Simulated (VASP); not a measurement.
# ZrO2 (Cubic zirconia) (Fm-3m) in VASP: G0W0 quasiparticle levels with r2SCAN

Aim: the G0W0 quasiparticle levels of ZrO2 (Cubic zirconia) with r2SCAN.

Everything below comes from runs of VASP 6.6.1. Logs are shortened: lines on timing, memory, paths and dates and some standing lists are left out, and cuts for length are marked.

**1. The cell of the first run**

It takes space group Fm-3m (No. 225, cubic). Conventional cell: a = 5.089 Å, b = 5.089 Å, c = 5.089 Å, α = 90.00°, β = 90.00°, γ = 90.00°. Within 2.9 Å of Zr (site symmetry m-3m) lie 8 O at 2.20 Å. Within 2.9 Å of O (site symmetry -43m) lie 4 Zr at 2.20 Å and 6 O at 2.54 Å.

**2. G0W0 quasiparticle levels, r2SCAN**

The input, POSCAR:

```
ZrO2
1.0
    0.0000000000      2.5447136188      2.5447136188
    2.5447136188      0.0000000000      2.5447136188
    2.5447136188      2.5447136188      0.0000000000
Zr O
1 2
Direct
    0.0000000000      0.0000000000      0.0000000000
    0.2500000000      0.2500000000      0.2500000000
    0.7500000000      0.7500000000      0.7500000000
```

The input, INCAR.step1:

```
SYSTEM = ZrO2
ALGO     = Normal         ! electronic algorithm
EDIFF    = 1E-8           ! SCF threshold, eV
ENCUT    = 500            ! plane-wave cutoff, eV
ISMEAR   = 0              ! smearing method
LASPH    = .TRUE.         ! aspherical terms in the spheres
LCHARG   = .FALSE.        ! write CHGCAR
LMIXTAU  = .TRUE.       
LREAL    = .FALSE.        ! projectors in reciprocal space
LWAVE    = .TRUE.         ! write WAVECAR
METAGGA  = R2SCAN         ! meta-GGA
NELM     = 100            ! most SCF steps
PREC     = Accurate       ! precision mode
SIGMA    = 0.01           ! smearing width, eV
```

The input, INCAR.step2:

```
SYSTEM = ZrO2
ALGO     = Exact          ! electronic algorithm
EDIFF    = 1E-8           ! SCF threshold, eV
ENCUT    = 500            ! plane-wave cutoff, eV
ISMEAR   = 0              ! smearing method
ISTART   = 1            
LASPH    = .TRUE.         ! aspherical terms in the spheres
LCHARG   = .FALSE.        ! write CHGCAR
LMIXTAU  = .TRUE.       
LOPTICS  = .TRUE.         ! frequency-dependent dielectric function
LREAL    = .FALSE.        ! projectors in reciprocal space
LWAVE    = .TRUE.         ! write WAVECAR
METAGGA  = R2SCAN         ! meta-GGA
NBANDS   = 98             ! bands
NELM     = 1              ! most SCF steps
PREC     = Accurate       ! precision mode
SIGMA    = 0.01           ! smearing width, eV
```

The input, INCAR.step3:

```
SYSTEM = ZrO2
ALGO     = EVGW0          ! electronic algorithm
EDIFF    = 1E-8           ! SCF threshold, eV
ENCUT    = 500            ! plane-wave cutoff, eV
ENCUTGW  = 60             ! cutoff of the response function
ISMEAR   = 0              ! smearing method
ISTART   = 1            
LASPH    = .TRUE.         ! aspherical terms in the spheres
LCHARG   = .FALSE.        ! write CHGCAR
LMIXTAU  = .TRUE.       
LREAL    = .FALSE.        ! projectors in reciprocal space
LWAVE    = .FALSE.        ! write WAVECAR
METAGGA  = R2SCAN         ! meta-GGA
NBANDS   = 98             ! bands
NBANDSGW = 20           
NELMGW   = 1            
NOMEGA   = 48             ! frequency points
PREC     = Accurate       ! precision mode
PRECFOCK = Fast         
SIGMA    = 0.01           ! smearing width, eV
```

The input, KPOINTS:

```
k-points
0
G
  4 4 4
  0 0 0
```

Potentials or basis: VASP PAW PBE potentials, release 64 (Zr_sv_GW, O_GW).

Command:

```sh
cat potpaw_PBE.64/Zr_sv_GW/POTCAR potpaw_PBE.64/O_GW/POTCAR > POTCAR
cp INCAR.step1 INCAR
mpirun -np 1 vasp_std > vasp.out
cp INCAR.step2 INCAR
mpirun -np 1 vasp_std > vasp.out
cp INCAR.step3 INCAR
mpirun -np 1 vasp_std > vasp.out
```

OUTCAR:

```text
SYSTEM = ZrO2
   EDIFF = 1E-8
   ENCUT = 500
   ENCUTGW = 60
   ISMEAR = 0
   ISTART = 1
   LASPH = .TRUE.
   LREAL = .FALSE.
   METAGGA = R2SCAN
   NELMGW = 1
   PREC = Accurate
   PRECFOCK = Fast

 ion  position               nearest neighbor table
   1  0.000  0.000  0.000-   3 2.20   3 2.20   3 2.20   2 2.20   3 2.20   2 2.20   2 2.20   2 2.20

   2  0.250  0.250  0.250-   1 2.20   1 2.20   1 2.20   1 2.20
   3  0.750  0.750  0.750-   1 2.20   1 2.20   1 2.20   1 2.20

  LATTYP: Found a face centered cubic cell.
 ALAT       =     5.0894272376

  Lattice vectors:

 A1 = (   0.0000000000,   2.5447136188,   2.5447136188)
 A2 = (   2.5447136188,   0.0000000000,   2.5447136188)
 A3 = (   2.5447136188,   2.5447136188,   0.0000000000)

Analysis of symmetry for initial positions (statically):
=====================================================================
 Subroutine PRICEL returns:
 Original cell was already a primitive cell.

 Routine SETGRP: Setting up the symmetry group for a
 face centered cubic supercell.

 Subroutine GETGRP returns: Found 48 space group operations
 (whereof 48 operations were pure point group operations)
 out of a pool of 48 trial point group operations.

The static configuration has the point symmetry O_h .

Analysis of symmetry for dynamics (positions and initial velocities):
=====================================================================
 Subroutine PRICEL returns:
 Original cell was already a primitive cell.

 Routine SETGRP: Setting up the symmetry group for a
 face centered cubic supercell.

 Subroutine GETGRP returns: Found 48 space group operations
 (whereof 48 operations were pure point group operations)
 out of a pool of 48 trial point group operations.

The dynamic configuration has the point symmetry O_h .

 Subroutine INISYM returns: Found 48 space group operations
 (whereof 48 operations are pure point group operations),
 and found     1 'primitive' translations

----------------------------------------------------------------------------------------

                                     Primitive cell

  volume of cell :      32.9569

  direct lattice vectors                    reciprocal lattice vectors
     0.000000000  2.544713619  2.544713619    -0.196485764  0.196485764  0.196485764
     2.544713619  0.000000000  2.544713619     0.196485764 -0.196485764  0.196485764
     2.544713619  2.544713619  0.000000000     0.196485764  0.196485764 -0.196485764

  length of vectors
     3.598768512  3.598768512  3.598768512     0.340323327  0.340323327  0.340323327

  position of ions in fractional coordinates (direct lattice)
     0.000000000  0.000000000  0.000000000
     0.250000000  0.250000000  0.250000000
     0.750000000  0.750000000  0.750000000

  ion indices of the primitive-cell ions
   primitive index   ion index
                 1           1
                 2           2
                 3           3

----------------------------------------------------------------------------------------

 KPOINTS: k-points

Automatic generation of k-mesh.
 Grid dimensions read from file:
 generate k-points for:    4    4    4

 Generating k-lattice:

  Cartesian coordinates                     Fractional coordinates (reciprocal lattice)
    -0.049121441  0.049121441  0.049121441     0.250000000  0.000000000  0.000000000
     0.049121441 -0.049121441  0.049121441     0.000000000  0.250000000  0.000000000
     0.049121441  0.049121441 -0.049121441     0.000000000  0.000000000  0.250000000

  Length of vectors
     0.085080832  0.085080832  0.085080832

  Shift w.r.t. Gamma in fractional coordinates (k-lattice)
     0.000000000  0.000000000  0.000000000

 Subroutine IBZKPT returns following result:
 ===========================================

 Found      8 irreducible k-points:

 Following reciprocal coordinates:
            Coordinates               Weight
  0.000000  0.000000  0.000000      1.000000
  0.250000  0.000000  0.000000      8.000000
  0.500000  0.000000  0.000000      4.000000
  0.250000  0.250000  0.000000      6.000000
  0.500000  0.250000  0.000000     24.000000
 -0.250000  0.250000  0.000000     12.000000
  0.500000  0.500000  0.000000      3.000000
 -0.250000  0.500000  0.250000      6.000000
   k-points           NKPTS =      8   k-points in BZ     NKDIM =     64   number of bands    NBANDS=     98
   number of dos      NEDOS =    301   number of ions     NIONS =      3
   total plane-waves  NPLWV =  21952
   dimension x,y,z NGX =    28 NGY =   28 NGZ =   28
   dimension x,y,z NGXF=    56 NGYF=   56 NGZF=   56
   ions per type =               1   2
   NGX,Y,Z   is equivalent  to a cutoff of  12.93, 12.93, 12.93 a.u.
   NGXF,Y,Z  is equivalent  to a cutoff of  25.87, 25.87, 25.87 a.u.
 SYSTEM =  ZrO2
   PREC   = accura    normal or accurate (medium, high low for compatibility)
   ISTART =      1    job   : 0-new  1-cont  2-samecut
   ICHARG =      0    charge: 1-file 2-atom 10-const
   ISPIN  =      1    spin polarized calculation?
   LNONCOLLINEAR =      F non collinear calculations
   LSORBIT =      F    spin-orbit coupling
   LASPH  =      T    aspherical Exc in radial PAW
   ENCUT  =  500.0 eV  36.75 Ry    6.06 a.u.   6.56  6.56  6.56*2*pi/ulx,y,z
   NELM   =     60;   NELMIN=  2; NELMDL=  0     # of ELM steps
   EDIFF  = 0.1E-07   stopping-criterion for ELM
   LREAL  =      F    real-space projection
   EDIFFG = 0.1E-06   stopping-criterion for IOM
   NSW    =      0    number of steps for IOM
   IBRION =     -1    ionic relax: 0-MD 1-quasi-New 2-CG
   NFREE  =      0    steps in history (QN), initial steepest desc. (CG)
   ISIF   =      0    stress and relaxation
   ISYM   =      3    0-nonsym 1-usesym 2-fastsym
   POTIM  = 0.5000    time-step for ionic-motion
   TEBEG  =    0.0;   TEEND  =   0.0 temperature during run
   PSTRESS=    0.0 pullay stress
   NELECT =      24.0000    total number of electrons
   NUPDOWN=      -1.0000    fix difference up-down
   EMIN   =  10.00;   EMAX   =-10.00  energy-range for DOS
   EFERMI =   0.00;   METHOD = LEGACY
   ISMEAR =     0;   SIGMA  =   0.01  broadening in eV -4-tet -1-fermi 0-gaus
   EFERMI_NEDOS =   21; number of points for ismear=-14 and -15
   IALGO  =     38    algorithm
   IMIX   =      4    mixing-type and parameters
     AMIX     =   0.40;   BMIX     =  1.00
     AMIX_MAG =   1.60;   BMIX_MAG =  1.00
  volume/ion in A,a.u.               =      10.99        74.13
  Fermi-wavevector in a.u.,A,eV,Ry     =   1.472865  2.783312 29.515552  2.169332
  Thomas-Fermi vector in A             =   2.587828
   LORBIT       =      0    0 simple, 1 ext, 2 COOP (PROOUT), +10 PAW based schemes
   METAGGA = R2SCAN    functional components
   LHFCALC =     T    Hartree Fock is set to
   PRECFOCK=fast      Normal, Fast or Accurate (Low or Medium for compatibility)
   ENCUT4O =  -1.0   cutoff for four orbital integrals eV
   NKREDX  =     1    reduce k-point grid by
   NKREDY  =     1    reduce k-point grid by
   NKREDZ  =     1    reduce k-point grid by
   AEXX    =    1.0000 exact exchange contribution
   HFSCREEN=    0.0000 screening length (either q_TF or 0.3 A-1)
   HFSCREENC=   0.0000 screening length for correlation (either q_TF or 0.3 A-1)
   ENCUTFOCK=  -1.0 apply spherical cutoff to Coloumb kernel
   IVDW    =     0    specifies the selected vdW correction
   LEPSILON=     F    determine dielectric tensor
   LRPA    =     F    only Hartree local field effects (RPA)
   LRPAFORCE           =     F    calculate RPA forces
   ENCUTGW             =  60.0    cutoff for response function in eV
   ENCUTGWSOFT         =  48.0    soft cutoff for Coulomb kernel in GW response function in eV
   ENCUTLF             =  -1.0    cutoff for local field effects
   NELMGW              =     1    number of iterations in solving QP/BSE equation
   NELMHF              =     1    number of iterations in the inner HF iteration
   NKREDLFX            =     1    NKREDLFY  =   1   NKREDLFZ  =   1
 non-spin polarized calculation
 Gauss-broadening in eV      SIGMA  =   0.01
  energy-cutoff  :      500.00
  volume of cell :       32.96
 maximum number of plane-waves:       869
 NGX is ok and might be reduce to    28
  NGX = 16; NGY = 16; NGZ = 16
   NGX = 13   NGY = 13   NGZ = 13
 maximum number of plane-waves:        43
 NGX is ok and might be reduce to    10

 QP shifts <psi_nk| G(iteration)W_0 |psi_nk>: iteration 1
 for sc-GW calculations column KS-energies equals QP-energies in previous step
 and V_xc(KS)=  KS-energies - (<T + V_ion + V_H > + <T+V_H+V_ion>^1  + <V_x>^1)

 k-point   1 :       0.0000    0.0000    0.0000
  band No.  KS-energies  QP-energies   sigma(KS)   V_xc(KS)     V^pw_x(r,r')   Z            occupation Imag(sigma)

      1     -42.7842     -43.8272     -23.7982     -22.2544     -34.2463       0.6756       2.0000       1.2472
      2     -19.8699     -20.7487     -21.4939     -20.3388     -27.6360       0.7608       2.0000       0.5892
      3     -19.8699     -20.7487     -21.4939     -20.3388     -27.6360       0.7608       2.0000       0.5892
      4     -19.8699     -20.7487     -21.4939     -20.3388     -27.6360       0.7608       2.0000       0.5892
      5     -12.3898     -13.3593     -21.8666     -20.5009     -30.7962       0.7099       2.0000       1.2279
      6      -9.8628     -10.9696     -23.7612     -22.2844     -32.1288       0.7495       2.0000       1.0648
[... 12 lines left out ...]
     19      22.0465      22.2922      -9.4418      -9.7376      -4.2637       0.8303       0.0000      -0.4033
     20      22.0465      22.2922      -9.4418      -9.7376      -4.2637       0.8303       0.0000      -0.4033

 k-point   2 :       0.2500    0.0000    0.0000
  band No.  KS-energies  QP-energies   sigma(KS)   V_xc(KS)     V^pw_x(r,r')   Z            occupation Imag(sigma)

      1     -42.7579     -43.8075     -23.8148     -22.2677     -34.2482       0.6785       2.0000       1.2339
      2     -20.2564     -21.0870     -21.2279     -20.1155     -27.8041       0.7466       2.0000       0.7693
      3     -19.9054     -20.7893     -21.4767     -20.3140     -27.6455       0.7603       2.0000       0.6069
      4     -19.9054     -20.7893     -21.4767     -20.3140     -27.6455       0.7603       2.0000       0.6069
      5     -11.6922     -12.7081     -22.3268     -20.9278     -30.8888       0.7261       2.0000       1.1571
      6     -10.2825     -11.3630     -23.3774     -21.9308     -31.7571       0.7469       2.0000       1.0825
[... 12 lines left out ...]
     19      21.1013      21.5103     -10.9395     -11.4366      -5.6430       0.8226       0.0000      -0.4250
     20      23.9576      24.2436      -9.9138     -10.2573      -4.4212       0.8326       0.0000      -0.5506

 k-point   3 :       0.5000    0.0000    0.0000
  band No.  KS-energies  QP-energies   sigma(KS)   V_xc(KS)     V^pw_x(r,r')   Z            occupation Imag(sigma)

      1     -42.7331     -43.7928     -23.8306     -22.2837     -34.2505       0.6851       2.0000       1.2211
      2     -20.5949     -21.3929     -21.0166     -19.9394     -27.9243       0.7409       2.0000       0.9165
      3     -19.9408     -20.8283     -21.4602     -20.2901     -27.6567       0.7585       2.0000       0.6252
      4     -19.9408     -20.8283     -21.4602     -20.2901     -27.6567       0.7585       2.0000       0.6252
      5     -11.4411     -12.4500     -22.5141     -21.1237     -31.2410       0.7256       2.0000       1.1888
      6     -10.1649     -11.2399     -23.4164     -21.9886     -31.3675       0.7529       2.0000       1.0060
[... 12 lines left out ...]
     19      21.9373      22.6815     -12.9227     -13.8360      -7.4576       0.8148       0.0000      -0.4958
     20      27.1390      27.6730     -11.3407     -11.9863      -5.5422       0.8272       0.0000      -0.6344
[... 73 lines left out ...]
 k-point   7 :       0.5000    0.5000    0.0000
  band No.  KS-energies  QP-energies   sigma(KS)   V_xc(KS)     V^pw_x(r,r')   Z            occupation Imag(sigma)

      1     -42.7178     -43.7889     -23.8385     -22.2958     -34.2514       0.6943       2.0000       1.2132
      2     -20.6634     -21.4231     -20.9830     -19.9578     -28.0069       0.7410       2.0000       0.9423
      3     -20.0455     -20.9407     -21.3978     -20.2063     -27.6695       0.7513       2.0000       0.6760
      4     -20.0455     -20.9407     -21.3978     -20.2063     -27.6695       0.7513       2.0000       0.6760
      5     -11.0643     -12.0772     -22.8076     -21.4116     -31.4610       0.7255       2.0000       1.1607
      6     -10.2378     -11.3034     -23.3474     -21.9385     -31.1890       0.7563       2.0000       0.9904
[... 12 lines left out ...]
     19      21.2063      21.5006     -10.9733     -11.3314      -5.6728       0.8218       0.0000      -0.3917
     20      24.3291      25.1554     -13.0215     -14.0352      -7.1825       0.8152       0.0000      -0.6987

 k-point   8 :      -0.2500    0.5000    0.2500
  band No.  KS-energies  QP-energies   sigma(KS)   V_xc(KS)     V^pw_x(r,r')   Z            occupation Imag(sigma)

      1     -42.7177     -43.7925     -23.8388     -22.2960     -34.2518       0.6967       2.0000       1.2132
      2     -20.3688     -21.1894     -21.1711     -20.0708     -27.8566       0.7458       2.0000       0.8174
      3     -20.3688     -21.1894     -21.1711     -20.0708     -27.8566       0.7458       2.0000       0.8174
      4     -20.0494     -20.9444     -21.3932     -20.1997     -27.6636       0.7499       2.0000       0.6758
      5     -10.6326     -11.6803     -23.1003     -21.6908     -31.3101       0.7434       2.0000       1.0658
      6     -10.6326     -11.6803     -23.1003     -21.6908     -31.3101       0.7434       2.0000       1.0658
[... 12 lines left out ...]
     19      23.7669      24.2841     -11.6105     -12.2439      -5.8759       0.8166       0.0000      -0.6300
     20      23.7669      24.2841     -11.6105     -12.2439      -5.8759       0.8166       0.0000      -0.6300
```

Run time: 2 min. Hardware: 1 thread of Intel Xeon 6975P-C (Granite Rapids), shared host; peak memory 0.3 GiB.

What came out:

```yaml
Band_gap_on_the_k_mesh_mean-field_level: 3.88 eV, indirect (least direct gap 4.29 eV)
Quasiparticle_gap: 4.84 eV
Least_direct_quasiparticle_gap: 5.24 eV
```

Caveat: the k points lie up to 0.53 Å⁻¹ apart; screening cutoff and mesh are small and nothing is extrapolated, so the quasiparticle values aren't converged.

Follow-up:

There is a fault in the input of the VASP run above. The frequency grid, with NOMEGA = 48 and OMEGAMAX left to VASP, is too coarse. By default VASP stretches the grid to reach the deepest valence level, and Zr_sv_GW holds deep semicore states, so few points are left for the transitions near the gap.

So the calculation was run again with these lines in the INCAR, all else as before:

```
NOMEGA = 96
OMEGAMAX = 30
```

A third run, with NOMEGA = 192, tests whether that is enough.

|  | first run | second run | third run |
| --- | --- | --- | --- |
| quasiparticle gap (eV) | 4.84 | 4.78 | 4.77 |
| least direct quasiparticle gap (eV) | 5.24 | 5.19 | 5.17 |

The coarse grid made the gap 0.06 eV wider than the second run's. Refining further moves it by only 0.01 eV, so about 4.77 eV is the value to keep from these settings. The k mesh, the bands and the response cutoff are unchanged, so this says nothing about their convergence.

All runs used VASP 6.6.1, the later ones in a build with local bug fixes that don't change this comparison. The second took 125 s on one core of an Intel Xeon 6975P-C, on a shared host.
